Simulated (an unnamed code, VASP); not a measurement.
**TiP5 in VASP and in the unnamed code**

```
Ti P
1.0
     0.00000    4.00248    4.00248
     4.00248    0.00000    4.00248
     4.00248    4.00248    0.00000
Ti P
1 5
Cartesian
  0.0000 0.0000 0.0000
  2.0012 2.0012 2.0012
  5.0031 3.0019 3.0019
  5.0031 5.0031 5.0031
  3.0019 5.0031 3.0019
  3.0019 3.0019 5.0031
```

Alike in both runs: task relaxation of cell and atoms; functional PBE; k mesh 4 × 4 × 4; occupations gaussian, width 0.1 eV; no spin polarisation.

|  | VASP | unnamed code |
| --- | --- | --- |
| version | VASP 6.6.1 | unnamed code |
| potentials or method | VASP PAW PBE potentials, release 64 (Ti_sv, P) | scalar-relativistic, plane waves, PAW |
| plane-wave cutoff (eV) | 500 | 420 |
| valence electrons in the cell | 37 | 37 |

```tsv
	VASP	unnamed code	unnamed code less VASP
gap on the k mesh at the Fermi level, each at its own relaxed structure (eV)	none	none	-
relaxed volume (Å³/atom)	14.76	14.81	+0.052
relaxed length of the cell vector where the two differ most in proportion (Å)	5.003	5.009	+0.0059
```

A gap of «none» marks a metal or a gap that the smearing closes.

Noted on VASP's run: the volume moved by over 15 %; the highest band isn't always empty, so the run may have too few bands.

Cost of the runs:

|  | VASP | unnamed code |
| --- | --- | --- |
| wall time | not given | 17 s |
| run on | 1 core | 1 thread |
| processor | Intel Xeon 8481C | Arm Neoverse V1 |
| launch command | `mpirun -np 1 vasp_std > vasp.out` | `dft run input.yaml --threads 1 --pin off --max-ram 2048MiB --backend cpu --events-out ev --progress --plain --runs-dir out` |

Each run was timed once on a shared host, so it is rough. The unnamed code's time covers its whole relaxation, of 6 steps. The unnamed code was a development build.

Follow-up:

There is a warning in the output of the VASP run above:

```
Your highest band is occupied at some k-points! Unless you are
performing a calculation for an insulator or semiconductor, without
unoccupied bands, you have included TOO FEW BANDS!! Please increase
the parameter NBANDS in file INCAR to ensure that the highest band
is unoccupied at all k-points. It is always recommended to include
a few unoccupied bands to accelerate the convergence of
molecular-dynamics runs (even for insulators or semiconductors),
since the presence of unoccupied bands improves wavefunction
prediction and helps to suppress 'band-crossings'.
```

With 22 bands the highest one wasn't always empty. A run without an empty band can't tell whether further states should be occupied, and if they should, its results are off.

So the calculation was run again with this line in the INCAR, and nothing else changed:

```
NBANDS = 31
```

The warning no longer appears.

|  | first run | second run |
| --- | --- | --- |
| relaxed volume per atom (Å³) | 14.76 | 14.76 |
| relaxed length of the first cell vector (Å) | 5.003 | 5.003 |

Here the values hardly move, which could only be known by checking.

Both runs used VASP 6.6.1, the later one in a build with local bug fixes.
